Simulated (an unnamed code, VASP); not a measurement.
EuO: VASP beside the unnamed code

File INCAR:

```
SYSTEM = EuO
  PREC = Accurate
  ENCUT = 520
  EDIFF = 1E-6
  ISMEAR = 0
  SIGMA = 0.05
  LREAL = .FALSE.
  LASPH = .TRUE.
  NELM = 200
  ALGO = Normal
  ISIF = 2
  LWAVE = .FALSE.
  LCHARG = .FALSE.
  ISPIN = 2
  MAGMOM = 7.44 7.44 7.44 7.44 0 0 0 0
  LORBIT = 11
  LMAXMIX = 6
  LDAU = .TRUE.
  LDAUTYPE = 2
  LDAUL = 3 -1
  LDAUU = 6 0
  LDAUJ = 0 0
  LDAUPRINT = 1
  LDIPOL = .TRUE.
  IDIPOL = 3
  DIPOL = 0.5 0.5 0.500
  GGA = PE
  NBANDS = 60
  GGA_COMPAT = .FALSE.
  NELMDL = -8
```

Contents of KPOINTS:

```
regular mesh
0
G
  7 7 1
  0 0 0
```

POSCAR

```
EuO
1.0
    3.6598011195      0.0000000000      0.0000000000
    0.0000000000      3.6598011195      0.0000000000
    0.0000000000      0.0000000000     22.7636105681
Eu O
4 4
Direct
    0.0000000000      0.0000000000      0.3294732168
    0.5000000000      0.5000000000      0.4431577389
    0.0000000000      0.0000000000      0.5568422611
    0.5000000000      0.5000000000      0.6705267832
    0.5000000000      0.5000000000      0.3294732168
    0.0000000000      0.0000000000      0.4431577389
    0.5000000000      0.5000000000      0.5568422611
    0.0000000000      0.0000000000      0.6705267832
```

Input for the unnamed code:

```yaml
crystal:
  lattice:
    - [3.6598011195, 0.0, 0.0]
    - [0.0, 3.6598011195, 0.0]
    - [0.0, 0.0, 22.7636105681]
  atoms:
    - { symbol: Eu, position: [0.0, 0.0, 0.3294732168], spin: 7.44 }
    - { symbol: O, position: [0.5, 0.5, 0.3294732168] }
    - { symbol: Eu, position: [0.5, 0.5, 0.4431577389], spin: 7.44 }
    - { symbol: O, position: [0.0, 0.0, 0.4431577389] }
    - { symbol: Eu, position: [0.0, 0.0, 0.5568422611], spin: 7.44 }
    - { symbol: O, position: [0.5, 0.5, 0.5568422611] }
    - { symbol: Eu, position: [0.5, 0.5, 0.6705267832], spin: 7.44 }
    - { symbol: O, position: [0.0, 0.0, 0.6705267832] }
basis:
  ecutwfc: 420
kpoints:
  mp_grid: { grid: [7, 7, 1] }
hamiltonian:
  xc: pbe
  hubbard: { sites: [{ species: Eu, l: f, u_eff: 6.0 }] }
scf:
  occupations: { method: gaussian, width: 0.05 }
  lower_state_search: "off"
output:
  forces: true
  eigenvalues: true
  hubbard: { sites: [{ species: Eu, l: f }] }
  populations: true
  write_density: true
  write_potential: true
  elf: true
  volumetric_format: npy
magnetization:
  spin_polarized: true
efield:
  axis: 3
  dipole_correction: true
  ramp_width: 0.04
```

Alike in both runs: task single point; functional PBE; k mesh 7 × 7 × 1; occupations gaussian, width 0.05 eV; collinear spin; Hubbard terms Eu f U = 6.0 eV.

|  | VASP | unnamed code |
| --- | --- | --- |
| version | VASP 6.6.1 | unnamed code |
| potentials or method | VASP PAW PBE potentials, release 64 (Eu, O), cutoff 520 eV | scalar-relativistic, plane waves, PAW |
| valence electrons in the cell | 92 | 92 |

The unnamed code gave:

| Item | Value |
| --- | --- |
| rms of the force components (eV/Å) | 0.155 |
| net moment per atom (μB) | 3.50 |
| size of the moment on the site where the two differ most (μB) | 6.78 |

Problem. Estimate VASP's values.

Solution. rms of the force components (eV/Å): 0.153; net moment per atom (μB): 3.50; size of the moment on the site where the two differ most (μB): 6.74.

Site moments also hang on the region over which each program counts them. The programs project onto different local orbitals, so the same U acts differently, and such runs can settle in different states. The unnamed code's warnings: stability check not made, xc potential rough in thin density.

Spin-orbit coupling is off throughout.

How long it took:

|  | VASP | unnamed code |
| --- | --- | --- |
| wall time | not given | 40 s |
| run on | 1 core | 4 threads |
| processor | Intel Xeon Platinum 8259CL (Skylake/Cascade Lake) | Arm Neoverse V2 |
| launch command | `mpirun -np 1 vasp_std > vasp.out` | `dft run input.yaml --threads 4 --pin off --max-ram 10240MiB --backend cpu --events-out ev --progress --plain --runs-dir out` |

Each time is that of a single run on a host shared with other jobs, which can slow it. A run may also have computed things that aren't shown. The unnamed code was a development build.

Refining the calculation:

There is a warning in the output of the VASP run above:

```
Your highest band is occupied at some k-points! Unless you are
performing a calculation for an insulator or semiconductor, without
unoccupied bands, you have included TOO FEW BANDS!! Please increase
the parameter NBANDS in file INCAR to ensure that the highest band
is unoccupied at all k-points. It is always recommended to include
a few unoccupied bands to accelerate the convergence of
molecular-dynamics runs (even for insulators or semiconductors),
since the presence of unoccupied bands improves wavefunction
prediction and helps to suppress 'band-crossings'.
```

With 60 bands the highest one wasn't always empty. A run without an empty band can't tell whether further states should be occupied, and if they should, its results are off.

The run was repeated with this line in the INCAR, all else as before:

```
NBANDS = 84
```

The warning no longer appears.

|  | first run | second run |
| --- | --- | --- |
| size of the cell's net moment (μB) | 28.00 | 28.00 |
| largest force on an atom (eV/Å) | 0.437 | 0.437 |

Here the values hardly move, which could only be known by checking.

Both runs used VASP 6.6.1, the later one in a build with local bug fixes.
